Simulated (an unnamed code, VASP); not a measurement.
# Cross-check of Pt (Pt(100)-(2x1) missing row) between VASP and the unnamed code, part 2 of 2

One calculation is typed for both programs; each brings its own data sets. How far apart do they land? Of the first pair: The structure shown is the start of the unnamed-code relaxation below; VASP solves that cell, so the two are compared at the walk's first step.

VASP 6.6.1 and the unnamed code.

So far: The structure; the unnamed code: relaxation, r2SCAN; VASP: single point, r2SCAN, start cell, pair 1.

### 4. Side by side

Known differences besides the potentials themselves: VASP keeps PBE cores, the unnamed code makes them for the functional; the data sets hold 126 valence electrons in the unnamed code (on its default PAW (the set named soft_2) files) and 70 in VASP; the cutoff is 500 eV in the unnamed code and 440 eV in VASP. Total energies have different zeros and are not compared.

Forces (eV/Å; atoms numbered as in POSCAR):

```
atom       unnamed x, y, z          VASP x, y, z
 Pt1   0.013, 0.000, 0.197   0.012, 0.000, 0.164
 Pt2  -0.013, 0.000, 0.197  -0.012, 0.000, 0.164
 Pt3  0.000, 0.000, -0.710  0.000, 0.000, -0.709
 Pt4   0.000, 0.000, 0.411   0.000, 0.000, 0.406
 Pt5   0.471, 0.000, 0.631   0.480, 0.000, 0.654
 Pt6  -0.471, 0.000, 0.631  -0.480, 0.000, 0.654
 Pt7  0.000, 0.000, -1.357  0.000, 0.000, -1.332
```

The forces differ by 14 meV/Å r.m.s., which is 3.3 % of the r.m.s. force of 0.426 eV/Å (both taken over all components). Where the cell holds vacuum, a pressure given here is an average over it and none of the material.

### 5. Other set-ups

Further runs change the set-up of one program: the unnamed code's method, potentials or start, or VASP's data sets, cutoff or form of LDA. The table gives that difference for each run.

| run | r.m.s. force difference (meV/Å) |
| --- | --- |
| as above | 14 |
| VASP with the data sets Pt_sv_GW and a cutoff of 470 eV | 1.8 |

### 6. The unnamed code: relaxation, r2SCAN

This run makes the geometry at which the two programs are then compared.

The structure compared here is the end of the unnamed-code relaxation.

This is the run of step 2 again, met here at its other cell.

### 7. VASP: single point, r2SCAN, relaxed atoms in a fixed cell, pair 2

The same cell, functional, mesh and smearing now go to VASP, with its own data sets.

Contents of INCAR:

```
SYSTEM = Pt
PREC = Accurate
ENCUT = 440
EDIFF = 1E-06
NELM = 120
ISMEAR = -1
SIGMA = 0.1
LREAL = .FALSE.
ALGO = Normal
METAGGA = R2SCAN
LASPH = .TRUE.
NBANDS = 43
LORBIT = 11
LWAVE = .FALSE.
LCHARG = .FALSE.
ISIF = 2
LDIPOL = .TRUE.
IDIPOL = 3
DIPOL = 0.5 0.5 0.48
LVHAR = .TRUE.
GGA_COMPAT = .FALSE.
NELMDL = -8
LMIXTAU = .TRUE.
KPAR = 2
```

Contents of POSCAR:

```
Pt
1.0
    5.5437171645      0.0000000000      0.0000000000
    0.0000000000      2.7718585823      0.0000000000
    0.0000000000      0.0000000000     22.8800000000
Pt
7
Direct
    0.2500000000      0.5000000000      0.3715034965
    0.7500000000      0.5000000000      0.3715034965
    0.0000000000      0.0000000000      0.4571678322
    0.5000000000      0.0000000000      0.4571678322
    0.2630075393      0.5000000000      0.5429728048
    0.7369924607      0.5000000000      0.5429728048
    0.0000000000      0.0000000000      0.6186163130
```

Contents of KPOINTS:

```
Automatic mesh
0
Gamma
5 10 1
0 0 0
```

Potentials, in the order of the species: Pt (PBE family, release 64).

Launch:

```
$ mpirun -np 2 vasp_std
```

Numbers of over 12 decimals in the logs are rounded to 6 here.

Output:

```text
[banner, memory and clock lines left out]
running    2 mpi-ranks, on    1 nodes
[...]
[... a notice as in an earlier step ...]

 LDA part: xc-table for (None), standard interpolation
 POSCAR, INCAR and KPOINTS ok, starting setup
[...]
entering main loop
       N       E                     dE             d eps       ncg     rms          rms(c)
DAV:   1     0.126653236809E+03    0.12665E+03   -0.27594E+04  1548   0.120E+03
DAV:   2    -0.347555290871E+03   -0.47421E+03   -0.44894E+03  2036   0.257E+02
DAV:   3    -0.379572827301E+03   -0.32018E+02   -0.30439E+02  1868   0.645E+01
DAV:   4    -0.380746773399E+03   -0.11739E+01   -0.11207E+01  2095   0.116E+01
[...]
DAV:  79    -0.356637147694E+03   -0.20048E-03   -0.32377E-04  1548   0.995E-02    0.124E-02
DAV:  80    -0.356637260374E+03   -0.11268E-03   -0.11228E-05  1739   0.168E-02    0.917E-03
DAV:  81    -0.356637259637E+03    0.73674E-06   -0.75843E-06  1568   0.156E-02
   1 F= -.35663726E+03 E0= -.35644682E+03  d E =-.380876E+00
```

From OUTCAR (step 7):

```text
  Total       -3.3944573     -5.9848711     -0.3726720      0.0000000      0.0000000      0.0000000
  in kB      -15.4686631    -27.2732713     -1.6982794      0.0000000      0.0000000      0.0000000
  external PRESSURE =     -14.8134046 kB  Pullay stress =       0.0000000 kB

 POSITION                                       TOTAL-FORCE (eV/Angst)
 -----------------------------------------------------------------------------------
      1.38593      1.38593      8.50000         0.037158      0.000000      0.138579
      4.15779      1.38593      8.50000        -0.037158      0.000000      0.138579
      0.00000      0.00000     10.46000         0.000000      0.000000     -0.511828
      2.77186      0.00000     10.46000         0.000000      0.000000      0.159835
      1.45804      1.38593     12.42322        -0.000389      0.000000      0.018595
      4.08568      1.38593     12.42322         0.000389      0.000000      0.018595
      0.00000      0.00000     14.15394         0.000000      0.000000      0.037645
 -----------------------------------------------------------------------------------
    total drift:                                0.000000      0.000000     -0.004292

  FREE ENERGIE OF THE ION-ELECTRON SYSTEM (eV)
  ---------------------------------------------------
  free  energy   TOTEN  =      -356.6372596369 eV

  energy  without entropy=     -356.2563838180  energy(sigma->0) =     -356.44682173

[... 2 parts as in an earlier step ...]

[... 1 further part left out ...]
[key lines of the parts left out:]
E-fermi :  -0.5842
```

### 8. Comparison

What differs besides the data sets and the points named for the pairs above, as far as they apply: the data sets hold 126 valence electrons in the unnamed code (on its default PAW (the set named soft_2) files) and 70 in VASP. Total energies have different zeros and are not compared.

Both answers:

```
                                   quantity  unnamed  VASP  difference
 work function, lower of the two faces (eV)    5.26  5.27        0.00
work function, higher of the two faces (eV)    5.71  5.71        0.00
```

Forces (eV/Å; atoms numbered as in POSCAR):

```csv
atom,"unnamed code x, y, z","VASP x, y, z"
Pt1,"0.039, 0.000, 0.174","0.037, 0.000, 0.139"
Pt2,"-0.039, 0.000, 0.174","-0.037, 0.000, 0.139"
Pt3,"0.000, 0.000, -0.518","0.000, 0.000, -0.512"
Pt4,"0.000, 0.000, 0.172","0.000, 0.000, 0.160"
Pt5,"-0.005, 0.000, 0.001","0.000, 0.000, 0.019"
Pt6,"0.005, 0.000, 0.001","0.000, 0.000, 0.019"
Pt7,"0.000, 0.000, -0.004","0.000, 0.000, 0.038"
```

The forces differ by 16 meV/Å r.m.s., which is 12.4 % of the r.m.s. force of 0.126 eV/Å (both taken over all components). Where the cell holds vacuum, a pressure given here is an average over it and none of the material.

### 9. Summary of results

```json
{
 "r.m.s. force difference (single point, r2SCAN, start cell, pair 1)": "3.3 % of the r.m.s. force",
 "r.m.s. force difference (single point, r2SCAN, relaxed atoms in a fixed cell, pair 2)": "16 meV/Å"
}
```

The r.m.s. force difference is 16 meV/Å (single point, r2SCAN, relaxed atoms in a fixed cell, pair 2), beyond the 12 meV/Å picked in this series as the mark of a large difference. The data sets hold unlike numbers of valence electrons (126 in the unnamed code and 70 in VASP), so part of the differences may come from the potentials. Single point, r2SCAN, start cell, pair 1, VASP with the data sets Pt_sv_GW and a cutoff of 470 eV: r.m.s. force difference goes from 14 to 1.8 meV/Å. What causes the difference of the single point, r2SCAN, relaxed atoms in a fixed cell, pair 2 pair stays open here. VASP runs on this material, other cells and data sets included, that failed, at least at their first try: single point, r2SCAN (not converged). How closely two codes agree says nothing of how well the functional describes the real material.

[Lines on the potential files, build, host, timing and source positions are cut from VASP's logs without a mark.]

[Logs are printed without paths, hosts, clocks, repeated set-up lines and the standing remarks that a program may print on its own settings, such as how far it seeks lower states.]

[Hosts, paths, dates, database ids (printed as entryN), source tags and the programs' standing remarks are cut or masked in the printed files.]

[VASP runs that did not converge can be left out without a line of their own.]
